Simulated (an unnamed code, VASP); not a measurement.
# Mg27HO26 (H_O): VASP beside the unnamed code

One calculation is typed for both programs; each brings its own data sets. How far apart do they land? Of the first pair: The structure shown is the start of the unnamed-code relaxation below; VASP solves that cell, so the two are compared at the walk's first step.

Method: plane waves, with VASP 6.6.1 beside it; HSE06, in the unnamed code.

### 1. Set-up

The cell holds 54 atoms: 27 Mg, 26 O and 1 H. Cell: a = 8.925 Å, b = 8.925 Å, c = 8.925 Å, α = 60.0°, β = 60.0°, γ = 60.0°. It derives from MgO (MgO (Fm-3m)). Nearest the centre at fractional (0.500, 0.500, 0.500): H54 at 1.48 Å, Mg17 at 2.08 Å, Mg23 at 2.09 Å, Mg15 at 2.09 Å, Mg26 at 2.10 Å, Mg18 at 2.10 Å, Mg24 at 2.11 Å, O42 at 2.98 Å. The cell carries charge −1.

Structure file:

```cif
data_structure
_symmetry_space_group_name_H-M 'P 1'
_symmetry_Int_Tables_number 1
_cell_length_a 8.9254
_cell_length_b 8.9254
_cell_length_c 8.9254
_cell_angle_alpha 60.000
_cell_angle_beta 60.000
_cell_angle_gamma 60.000
_cell_volume 502.78
loop_
_atom_site_label
_atom_site_type_symbol
_atom_site_fract_x
_atom_site_fract_y
_atom_site_fract_z
_atom_site_occupancy
Mg1 Mg 0.00177 0.00063 0.00187 1
Mg2 Mg 0.00146 0.00033 0.33552 1
Mg3 Mg 0.00194 0.00082 0.66799 1
Mg4 Mg 0.00146 0.33430 0.00156 1
Mg5 Mg 0.00208 0.33480 0.33603 1
Mg6 Mg 0.99979 0.33519 0.66856 1
Mg7 Mg 0.00194 0.66677 0.00205 1
Mg8 Mg 0.99981 0.66731 0.33644 1
Mg9 Mg 0.00049 0.66715 0.66839 1
Mg10 Mg 0.33542 0.00033 0.00157 1
Mg11 Mg 0.33593 0.00094 0.33603 1
Mg12 Mg 0.33632 0.99864 0.66857 1
Mg13 Mg 0.33593 0.33480 0.00218 1
Mg14 Mg 0.34019 0.33900 0.34029 1
Mg15 Mg 0.33489 0.33375 0.66684 1
Mg16 Mg 0.33633 0.66731 0.99991 1
Mg17 Mg 0.33492 0.66555 0.33502 1
Mg18 Mg 0.34035 0.66580 0.66706 1
Mg19 Mg 0.66789 0.00082 0.00205 1
Mg20 Mg 0.66846 0.99864 0.33642 1
Mg21 Mg 0.66828 0.99935 0.66839 1
Mg22 Mg 0.66846 0.33519 0.99989 1
Mg23 Mg 0.66674 0.33375 0.33498 1
Mg24 Mg 0.66694 0.33921 0.66704 1
Mg25 Mg 0.66829 0.66714 0.00060 1
Mg26 Mg 0.66695 0.66580 0.34046 1
Mg27 Mg 0.66848 0.66734 0.66858 1
O28 O 0.16850 0.16738 0.16860 1
O29 O 0.16840 0.16726 0.50257 1
O30 O 0.16809 0.16695 0.83574 1
O31 O 0.16841 0.50133 0.16851 1
O32 O 0.14392 0.50771 0.50898 1
O33 O 0.16709 0.50038 0.83640 1
O34 O 0.16810 0.83449 0.16820 1
O35 O 0.16709 0.83517 0.50161 1
O36 O 0.16793 0.83406 0.83531 1
O37 O 0.50247 0.16726 0.16850 1
O38 O 0.50886 0.14274 0.50897 1
O39 O 0.50150 0.16597 0.83639 1
O40 O 0.50887 0.50770 0.14403 1
O41 O 0.50172 0.50057 0.83880 1
O42 O 0.50151 0.83517 0.16719 1
O43 O 0.50172 0.83754 0.50182 1
O44 O 0.50124 0.83434 0.83561 1
O45 O 0.83563 0.16695 0.16819 1
O46 O 0.83629 0.16597 0.50160 1
O47 O 0.83520 0.16678 0.83531 1
O48 O 0.83630 0.50038 0.16719 1
O49 O 0.83871 0.50056 0.50182 1
O50 O 0.83549 0.50010 0.83560 1
O51 O 0.83521 0.83406 0.16803 1
O52 O 0.83551 0.83435 0.50134 1
O53 O 0.83520 0.83407 0.83530 1
H54 H 0.43255 0.43135 0.43266 1
```

### 2. The unnamed code: relaxation, HSE06

The unnamed code runs on its PAW soft_1 files.

The two programs are compared at the cell with which this relaxation starts, whose forces are those of its first step.

input.yaml

```yaml
crystal:
  checkpoint: "../qm1.relax.run"
  host: checkpoint
total_charge: -1
basis:
  ecutwfc: 420
  xc_grid: 2
hamiltonian:
  xc: hse06
  pseudopotentials: { kind: paw, paw: { folder: soft_1 } }
kpoints:
  mp_grid: { grid: [1, 1, 1], shift: [0.25, 0.25, 0.25] }
scf:
  occupations: { method: fixed }
  max_iter: 80
output:
  forces: true
  charged_corrections:
    epsilon: 3.24
    static_epsilon: 10.37
    defect_position: [0.5, 0.5, 0.5]
relax:
  f_tol: 0.03
  max_steps: 40
  escape_saddle: false
checkpoint:
  write: "../qm1.hrelax.run"
  compress: false
  write_wavefunctions: true
  write_every: 100000
```

Run with:

```sh
dft run input.yaml --threads 8 --pin off --max-ram 18841MiB --backend cpu --events-out ev --progress --plain --runs-dir out
```

Some long numbers in the logs are rounded to 6 decimals here.

The log of the run:

```text
Warning: kpoints.mp_grid.shift: disabling space-group detection — at a shift other than 0 and half a step a hybrid functional's run that is held to the crystal's symmetry can end above its lowest state, and by default nothing tells of it, so the full k-mesh is solved, and no spatial operation symmetrises the density, except that the density of a phonon batch's undisplaced supercell is averaged over the supercell's ow [...]
crystal.checkpoint: the structure is that of <dir>, a `relax` run, at its step 14: its result, under r2scan at a charge of -1 e; 54 atoms read, 0 with a starting moment; this deck's functional is hse06; no density is read with it (checkpoint.read); crystal.structure_sha256 for this input is
exact exchange: scf.exx.singularity resolves to wigner_seitz, which cuts the screened interaction at the faces of the exchange supercell's Wigner-Seitz cell, so that each pair interacts once, at the shortest of its separations (the periodic images that this leaves out come, for a point-like exchange hole, to about 0.042 eV on a filled level). The cut falls within the interaction's reach, and what an exchange supercel [...]
Engine: dft, aarch64-unknown-linux-gnu
Pseudopotentials: kind: paw
Pseudopotential: Mg, paw, valence charge 10, recommended cutoff 420 eV (normal), soft_1/Mg.paw
Pseudopotential: O, paw, valence charge 6, recommended cutoff 420 eV (normal), soft_1/O.paw
Pseudopotential: H, paw, valence charge 1, recommended cutoff 420 eV (normal), soft_1/H.paw
Functional definition: HSE06
  parameter a = 0.25
  parameter omega = 0.11/bohr
  exchange = pbe_x - a*pbe_x_sr(omega) + a*exact_x_sr(omega)
  correlation = pbe_c
davidson cushion auto → on  (no smearing: the cushion is to keep the highest requested band from converging to the state above it; pin scf.eigensolver.cushion to override)
Crystal: 54 atoms, lattice volume = 502.776 Å³
Basis set: ecut = 420 eV, 9841 PW (Γ), exchange–correlation on 120×120×120 points (8 copies of the dense FFT grid, shifted against one another)
Bands: 268, of which v1, the nominal top of the filled ones, is band 214 counted from 1 (213 counted from 0)
Symmetry: 1 space group operations
k-points: 1
Non-local potential: Mg, projectors of the file, l = 0: 3, l = 1: 2, l = 2: 1
Non-local potential: O, projectors of the file, l = 0: 2, l = 1: 2, l = 2: 1
Non-local potential: H, projectors of the file, l = 0: 2, l = 1: 1
PAW form: soft (Blöchl's): semilocal exchange-correlation on the pseudo side does not see the compensation charge
PAW frozen core: Mg, regenerated for the run's functional, and the local potential with it (the file was generated under x = pbe(κ = 0.804, μ = 0.219515), c = pbe(β = 0.066725))
PAW frozen core: O, regenerated for the run's functional, and the local potential with it (the file was generated under x = pbe(κ = 0.804, μ = 0.219515), c = pbe(β = 0.066725))
PAW one-centre angular grid: Mg, 110 points (default); XC on 96 Gauss nodes
PAW one-centre angular grid: O, 110 points (default); XC on 96 Gauss nodes
PAW one-centre angular grid: H, 110 points (default); XC on 64 Gauss nodes
Initial density: superposition of atomic densities (chi_scale 0.1, normalization cell, long waves kept (reshape's long-wave potential 0.40 eV rms))
Initial wavefunctions: pseudopotential atomic-orbital guess
Functional: x = pbe(κ = 0.804, μ = 0.219515), c = pbe(β = 0.066725), warm-up for x = pbe(κ = 0.804, μ = 0.219515) + 0.25 (exact − pbe) at short range (hse, ω = 0.207870 Å⁻¹), c = pbe(β = 0.066725); HSE06 as pw.x's `hse` composes it (authors' and Libxc's form: `xc: wpbeh`)
[...]
atom  37  Mg     0.00246408    -0.00244704    -0.00284363
  atom  38  O      0.01069253     0.00099840     0.00101999
  atom  39  Mg     0.00336700     0.00241758    -0.00963835
  atom  40  O     -0.00614314    -0.00395664     0.00174944
  atom  41  Mg    -0.00238374    -0.00314909    -0.00242638
  atom  42  O     -0.00189151     0.00134565    -0.00193307
  atom  43  Mg     0.00316317    -0.00905719     0.00194715
  atom  44  O     -0.00606713     0.00199101    -0.00435398
  atom  45  Mg    -0.01431810     0.00660016     0.00629792
  atom  46  O     -0.00156317     0.00725883     0.00791582
  atom  47  Mg     0.00359084    -0.00287678     0.00361009
  atom  48  O      0.00022033     0.00021901     0.00033207
  atom  49  Mg    -0.00257382    -0.00263993    -0.00335411
  atom  50  O     -0.00192586    -0.00194309     0.00152006
  atom  51  Mg     0.00346660     0.00329132    -0.00292806
  atom  52  O      0.00040947    -0.00019699     0.00046611
  atom  53  Mg     0.00204161     0.00203196     0.00194962
  atom  54  O      0.00244099     0.00249882     0.00224665
  max |Σ_I F_I| component: 4.84e-5 eV/Å
--- Charged-cell corrections in eV (Makov–Payne, q = -1.000 e, ε = 10.370) ---
  F (periodic)     = -66776.733865  (uncorrected; the corrections below are reported, never added to it)
  E_corr1          = +0.252188  (monopole, q²α_M/2εL)
  F Makov-Payne    = -66776.481677  (F + E_corr1; no measured alignment; for a localised charge, not one spread in a band: unchecked)
  no potential alignment in this run, which stands beside a crystal: run the host's input off dft write-host-input, and read the two finished runs by dft place-levels (neither reads a slab, a wire or a sheet, whose cell leaves a vacuum)
--- Band table (eV) ---
  k-point 0: bands = [... 210 lower, 6.6311, 6.6312, 7.8439, 11.3983, 14.1047, 15.2512, 15.2513, 15.8517, ... 25 higher]
  guard bands above this table: 25 of the run's 268 bands. The solve was not asked for them (output.publish_guard_bands: true or output.eigenvalues: true publishes all)
--- Relaxed structure (2 steps of the walk, 2 accepted, 0 SCFs on fresh bases) ---
  F+E_penalty+E_count = -66776.73386511 eV   max|allowed force component| = 1.517e-2 eV/Å
  atoms:
    - { symbol: Mg, position: [0.00173549, 0.000601227, 0.00183789] }
[... 19 lines left out ...]
    - { symbol: Mg, position: [0.335939, 0.000960696, 0.336039] }
    - { symbol: O, position: [0.508839, 0.142820, 0.508943] }
    - { symbol: Mg, position: [0.336370, -0.0013505, 0.668547] }
    - { symbol: O, position: [0.501476, 0.165983, 0.836415] }
    - { symbol: Mg, position: [0.335935, 0.334802, 0.00221114] }
    - { symbol: O, position: [0.508846, 0.507684, 0.144103] }
    - { symbol: Mg, position: [0.340148, 0.338973, 0.340252] }
    - { symbol: H, position: [0.432491, 0.431306, 0.432597] }
    - { symbol: Mg, position: [0.334721, 0.333583, 0.667055] }
    - { symbol: O, position: [0.501727, 0.500574, 0.838858] }
    - { symbol: Mg, position: [0.336381, 0.667292, -8.314427962941018e-5] }
    - { symbol: O, position: [0.501481, 0.835188, 0.167212] }
    - { symbol: Mg, position: [0.334746, 0.665784, 0.334850] }
    - { symbol: O, position: [0.501726, 0.837594, 0.501829] }
    - { symbol: Mg, position: [0.340424, 0.665798, 0.667049] }
    - { symbol: O, position: [0.501245, 0.834356, 0.835620] }
    - { symbol: Mg, position: [0.667885, 0.000805792, 0.00203475] }
    - { symbol: O, position: [0.835717, 0.166879, 0.168123] }
    - { symbol: Mg, position: [0.668444, -0.00134924, 0.336474] }
    - { symbol: O, position: [0.836312, 0.165985, 0.501577] }
    - { symbol: Mg, position: [0.668252, -0.000620763, 0.668354] }
    - { symbol: O, position: [0.835193, 0.166807, 0.835294] }
    - { symbol: Mg, position: [0.668439, 0.335238, -0.000101157] }
    - { symbol: O, position: [0.836322, 0.500348, 0.167214] }
    - { symbol: Mg, position: [0.666953, 0.333584, 0.334821] }
    - { symbol: O, position: [0.838758, 0.500574, 0.501829] }
    - { symbol: Mg, position: [0.666937, 0.339282, 0.667039] }
    - { symbol: O, position: [0.835510, 0.500100, 0.835615] }
    - { symbol: Mg, position: [0.668256, 0.667116, 0.000629646] }
    - { symbol: O, position: [0.835196, 0.834052, 0.168051] }
    - { symbol: Mg, position: [0.666946, 0.665798, 0.340527] }
    - { symbol: O, position: [0.835516, 0.834358, 0.501348] }
    - { symbol: Mg, position: [0.668502, 0.667355, 0.668603] }
    - { symbol: O, position: [0.835187, 0.834056, 0.835286] }
```

It took 2.1 min on 8 threads of Arm Neoverse V1, shared host; peak memory 1.6 GiB.

### 3. VASP: single point, HSE06, start cell, pair 1

The same cell, functional and mesh now go to VASP, with its own data sets.

Lines of VASP's logs that name or quote its potential files are left out.

The run reads the wave functions of an earlier VASP run, which isn't shown here.

INCAR

```
SYSTEM = Mg27HO26
PREC = Accurate
ENCUT = 520
EDIFF = 1E-06
NELM = 100
ISMEAR = 0
SIGMA = 0.01
LREAL = Auto
ALGO = Normal
LHFCALC = .TRUE.
AEXX = 0.25
GGA = PE
HFSCREEN = 0.208
LASPH = .TRUE.
NELECT = 212
NBANDS = 143
PRECFOCK = Fast
LORBIT = 11
LWAVE = .FALSE.
LCHARG = .FALSE.
ISIF = 2
ISYM = 0
```

POSCAR

```
Mg27HO26
1.0
    0.0000000000      6.3112429120      6.3112429120
    6.3112429120      0.0000000000      6.3112429120
    6.3112429120      6.3112429120      0.0000000000
Mg O H
27 26 1
Direct
    0.0017651040      0.0006334727      0.0018676194
    0.0014646877      0.0003305213      0.3355182219
    0.0019416936      0.0008203614      0.6679872030
    0.0014578745      0.3342970679      0.0015610237
    0.0020793844      0.3347995838      0.3360256497
    0.9997850661      0.3351861954      0.6685617332
    0.0019437534      0.6667715945      0.0020472196
    0.9998089124      0.6673099196      0.3364375337
    0.0004893648      0.6671472733      0.6683904516
    0.3354185585      0.0003276692      0.0015675201
    0.3359261447      0.0009376125      0.3360251744
    0.3363162422      0.9986428188      0.6685656944
    0.3359251941      0.3347978408      0.0021801569
    0.3401871913      0.3390002619      0.3402944602
    0.3348879182      0.3337459878      0.6668356865
    0.3363341468      0.6673087312      0.9999127747
    0.3349181816      0.6655517873      0.3350222816
    0.3403534819      0.6658017380      0.6670560076
    0.6678876980      0.0008184600      0.0020450013
    0.6684637335      0.9986444825      0.3364208967
    0.6682830243      0.9993471175      0.6683850644
    0.6684598515      0.3351877799      0.9998878985
    0.6667357062      0.3337463047      0.3349842542
    0.6669431931      0.3392106008      0.6670439656
    0.6682865101      0.6671448966      0.0005982181
    0.6669540467      0.6658000743      0.3404576610
    0.6684813212      0.6673376479      0.6685792417
    0.1684950991      0.1673759852      0.1685957132
    0.1683984462      0.1672569912      0.5025730342
    0.1680883647      0.1669532475      0.8357372032
    0.1684081907      0.5013285092      0.1685111815
    0.1439198289      0.5077056999      0.5089800923
    0.1670937904      0.5003756857      0.8364003056
    0.1681003274      0.8344860233      0.1682034767
    0.1670916513      0.8351670303      0.5016051583
    0.1679261145      0.8340630480      0.8353112966
    0.5024749553      0.1672550898      0.1684987434
    0.5088642673      0.1427387620      0.5089697932
    0.5015018506      0.1659671501      0.8363921455
    0.5088725065      0.5076999958      0.1440312174
    0.5017217756      0.5005651096      0.8388049824
    0.5015054949      0.8351670303      0.1671928992
    0.5017151208      0.8375410476      0.5018179532
    0.5012395409      0.8343425492      0.8356091777
    0.8356338955      0.1669543566      0.1681908801
    0.8362881248      0.1659691307      0.5016023855
    0.8352034732      0.1667842634      0.8353056717
    0.8362977901      0.5003772702      0.1671937707
    0.8387072996      0.5005628121      0.5018232611
    0.8354944618      0.5000960261      0.8355998293
    0.8352079889      0.8340627311      0.1680300560
    0.8355062661      0.8343465896      0.5013408681
    0.8352003042      0.8340705743      0.8352993338
    0.4325535458      0.4313466520      0.4326568535
```

KPOINTS

```
Automatic mesh
0
Gamma
1 1 1
0.25 0.25 0.25
```

The projector-augmented-wave data sets are Mg, O and H (PBE family, release 64).

Run with:

```sh
export OMP_NUM_THREADS=3
mpirun -np 1 vasp_std
```

The log of the run:

```text
[banner, memory and clock lines left out]
running    1 mpi-ranks, on    1 nodes
[...]
Offloading initialized ...    1 GPUs detected
[...]
LDA part: xc-table for (Slater+PW92), standard interpolation
|                                                                             |
|           W    W    AA    RRRRR   N    N  II  N    N   GGGG   !!!           |
|           W    W   A  A   R    R  NN   N  II  NN   N  G    G  !!!           |
|           W    W  A    A  R    R  N N  N  II  N N  N  G       !!!           |
|           W WW W  AAAAAA  RRRRR   N  N N  II  N  N N  G  GGG   !            |
|           WW  WW  A    A  R   R   N   NN  II  N   NN  G    G                |
|           W    W  A    A  R    R  N    N  II  N    N   GGGG   !!!           |
|                                                                             |
|     Your generating k-point grid is not commensurate with the symmetry      |
|     of the lattice. This can cause slow convergence with respect to         |
|     k-points for HF-type calculations.                                      |
[...]
|      ) and/or shift your grid to Gamma (G) (e.g. required for               |
|        hexagonal, fcc, and fcc-orthorhombic lattices).                      |
|      ) and/or set KBLOWUP = .FALSE.                                         |
|                                                                             |

 found WAVECAR, reading the header
 POSCAR, INCAR and KPOINTS ok, starting setup
[...]
reading WAVECAR
 the WAVECAR file was read successfully
 initial charge from wavefunction
 entering main loop
       N       E                     dE             d eps       ncg     rms          rms(c)
DAV:   1    -0.363344234225E+03   -0.36334E+03   -0.65258E+00  1200   0.753E+00    0.157E+00
DAV:   2    -0.363405101034E+03   -0.60867E-01   -0.18104E-01  1352   0.100E+00    0.991E-01
DAV:   3    -0.363389333760E+03    0.15767E-01   -0.11802E-02  1328   0.297E-01    0.622E-01
DAV:   4    -0.363385300371E+03    0.40334E-02   -0.43651E-03  1312   0.168E-01    0.402E-01
[...]
DAV:  10    -0.363383181738E+03    0.60306E-05   -0.29349E-06   904   0.669E-03    0.167E-02
DAV:  11    -0.363383179571E+03    0.21670E-05   -0.14706E-06   832   0.508E-03    0.998E-03
DAV:  12    -0.363383178791E+03    0.77997E-06   -0.44101E-07   672   0.292E-03
   1 F= -.36338318E+03 E0= -.36338318E+03  d E =-.187904E-25
```

From OUTCAR (step 3):

```text
  Total       15.7897767     15.7745047     15.7902783     -0.8488079     -0.8485441     -0.8519073
  in kB       50.3166697     50.2680027     50.3182678     -2.7048633     -2.7040227     -2.7147399
  external PRESSURE =      50.3009801 kB  Pullay stress =       0.0000000 kB

 POSITION                                       TOTAL-FORCE (eV/Angst)
 -----------------------------------------------------------------------------------
      0.01578      0.02293      0.01514         0.003491      0.004519      0.003124
      2.11962      2.12678      0.01133         0.013200      0.014470      0.002935
      4.22101      4.22808      0.01743        -0.016300     -0.015509      0.003297
      2.11968      0.01905      2.11903         0.013374      0.004524      0.013515
      4.23374      2.13386      2.12613         0.002872     -0.001743     -0.000970
      6.33490     10.52934      8.42533        -0.001455     -0.008208      0.009325
      4.22108      0.02519      4.22042        -0.016201      0.004344     -0.015861
      6.33489      8.43338     10.52159        -0.001887      0.007309     -0.008022
      8.42890      4.22146      4.21362        -0.017023      0.004721      0.005745
      0.01196      2.12680      2.11898         0.003220      0.014154      0.013018
      2.12665      4.24085      2.12603        -0.001679      0.004172     -0.001557
     10.52216      6.34205      8.42525        -0.008154     -0.001313      0.008731
      2.12675      2.13387      4.23310        -0.000754     -0.001685      0.002912
      4.28719      4.29468      4.28652         0.003546      0.002577      0.003786
[...]
-----------------------------------------------------------------------------------
    total drift:                                0.009257     -0.000750      0.009586

  FREE ENERGIE OF THE ION-ELECTRON SYSTEM (eV)
  ---------------------------------------------------
  free  energy   TOTEN  =      -363.3831787908 eV

  energy  without entropy=     -363.3831787908  energy(sigma->0) =     -363.38317879

[... 1 further part left out ...]
```

The run ends at a pressure of 5.03 GPa, with forces up to 0.076 eV/Å.

### Going back: VASP summed other k points than those typed

The log of VASP's single point in step 3 has this warning:

```text
|     Your generating k-point grid is not commensurate with the symmetry      |
|     of the lattice. This can cause slow convergence with respect to         |
|     k-points for HF-type calculations.                                      |
|     Suggested SOLUTIONS:                                                    |
|      ) If not already the case, use automatic k-point generation,           |
|      ) and/or shift your grid to Gamma (G) (e.g. required for               |
|        hexagonal, fcc, and fcc-orthorhombic lattices).                      |
|      ) and/or set KBLOWUP = .FALSE.                                         |
```

KPOINTS asks for a 1×1×1 mesh shifted by a quarter step, which is 1 point. The lattice's rotations don't map that mesh onto itself, and even with ISYM = 0 VASP adds its images, so it ran on 4 points. The two programs therefore didn't have the same mesh.

The rerun sets ISYM = -1, which keeps the points as typed. It starts from fresh semilocal orbitals, as the first run did. Changes to INCAR:

```diff
-ISYM = 0
+ISYM = -1
```

VASP rounds the bands to 160 for these ranks. Started by `mpirun -np 32 vasp_std`, it ends with:

```text
DAV:  10    -0.364053600322E+03    0.59409E-05   -0.26829E-06   288   0.595E-03    0.162E-02
DAV:  11    -0.364053598231E+03    0.20909E-05   -0.12714E-06   288   0.442E-03    0.964E-03
DAV:  12    -0.364053597493E+03    0.73770E-06   -0.40437E-07   224   0.260E-03
   1 F= -.36405360E+03 E0= -.36405360E+03  d E =-.396019E-30
```

The runs side by side:

| run | k points | energy (eV) | pressure (GPa) | largest force (eV/Å) |
| --- | --- | --- | --- | --- |
| first run | 4 | -363.3832 | 5.03 | 0.076 |
| rerun | 1 | -364.0536 | 4.79 | 0.052 |

The warning on the mesh is gone from the rerun's log. The first run was on 1 × NVIDIA H100 80GB HBM3 (shared with other runs) with 1 MPI rank × 3 threads of AMD EPYC 7R13 (Zen 3), shared host. The rerun used another build of VASP 6.6.1, on 32 MPI ranks of AMD EPYC (Zen 4) in a virtual machine, shared host.

The energy goes from -363.3832 to -364.0536 eV and the largest force goes from 0.076 to 0.052 eV/Å (-31.7 %). Single force components change by up to 0.082 eV/Å. The rerun's values are the ones to compare with the unnamed code's, although the first run had more k points.

[end of part 1 of 2]

[Lines on the potential files, build, host, timing and source positions are cut from VASP's logs without a mark.]

[Logs are printed without paths, hosts, clocks, repeated set-up lines and the standing remarks that a program may print on its own settings, such as how far it seeks lower states.]

[Hosts, paths, dates, database ids (printed as entryN), source tags and the programs' standing remarks are cut or masked in the printed files.]

[VASP runs that did not converge can be left out without a line of their own.]
